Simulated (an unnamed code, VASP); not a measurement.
MgO: VASP beside the unnamed code

The input INCAR:

```
PREC = Accurate
ENCUT = 600
EDIFF = 1E-6
ISMEAR = 0
SIGMA = 0.01
LREAL = F
LASPH = T
NELM = 120
ALGO = Normal
ISIF = 2
LWAVE = F
LCHARG = F
NBANDS = 24
GGA_COMPAT = F
```

The input KPOINTS:

```
regular mesh
0
Gamma
  6 6 4
```

File POSCAR:

```
MgO
1.0
    3.4840197850      0.0000000000      0.0000000000
   -1.7420098925      3.0172496411      0.0000000000
    0.0000000000      0.0000000000      4.1853204440
Mg O
2 2
Direct
    0.3333333333      0.6666666667      0.2500000000
    0.6666666667      0.3333333333      0.7500000000
    0.6666666667      0.3333333333      0.2500000000
    0.3333333333      0.6666666667      0.7500000000
```

Input for the unnamed code:

```yaml
crystal:
  lattice:
    - [3.484019785, 0.0, 0.0]
    - [-1.7420098925, 3.0172496411, 0.0]
    - [0.0, 0.0, 4.185320444]
  atoms:
    - { symbol: Mg, position: [0.3333333333, 0.6666666667, 0.25] }
    - { symbol: Mg, position: [0.6666666667, 0.3333333333, 0.75] }
    - { symbol: O, position: [0.6666666667, 0.3333333333, 0.25] }
    - { symbol: O, position: [0.3333333333, 0.6666666667, 0.75] }
kpoints:
  mp_grid: { grid: [6, 6, 4] }
hamiltonian:
  xc: lda
scf:
  occupations: { method: fixed }
  n_extra_bands: 5
output:
  forces: true
  stress: true
  eigenvalues: true
```

Alike in both runs: task single point; functional LDA; k mesh 6 × 6 × 4; no spin polarisation.

|  | VASP | unnamed code |
| --- | --- | --- |
| version | VASP 6.6.1 | unnamed code |
| potentials or method | VASP PAW LDA potentials, release 64 (Mg_sv, O) | plane waves |
| plane-wave cutoff (eV) | 600 | 420 |
| occupations | gaussian, width 0.01 eV | fixed |
| valence electrons in the cell | 32 | 32 |

The unnamed code gave:

- gap on the k mesh at the Fermi level (eV): 3.33

Q: What did VASP give for the same quantities?

A: gap on the k mesh at the Fermi level (eV): 3.34.

LDA's correlation is that of Perdew and Zunger in VASP and of Perdew and Wang (1992) in the unnamed code.

Noted on VASP's run: the cutoff is short for stress, so the pressure is rough.

Refining the calculation:

A setting needs another look in the VASP run above. ENCUT = 600 eV leaves little margin over the default cutoff (ENMAX) of the Mg_sv potential. An incomplete basis shows most in the stress, where it acts as a false pressure (Pulay stress), and so also in a relaxed cell. The usual choice for stresses is about 1.3 times the largest ENMAX.

So the calculation was run again with this line in the INCAR, all else as before:

```
ENCUT = 650
```

|  | first run | second run |
| --- | --- | --- |
| pressure (GPa) | -3.79 | -4.11 |
| gap on the k mesh (eV) | 3.34 | 3.34 |

With the change the pressure falls by 0.32 GPa. As far as this setting goes, the second run's values are the better ones. The other settings and the input cell are as before, and weren't tested.

Both runs used VASP 6.6.1, the later one in a build with local bug fixes that don't change this comparison.

The programs were launched with these commands:

- VASP: `mpirun -np 1 vasp_std > vasp.out`
- unnamed code: `dft run input.yaml --threads 4 --pin off --max-ram 3686MiB --backend cpu --events-out ev --progress --plain --runs-dir out`
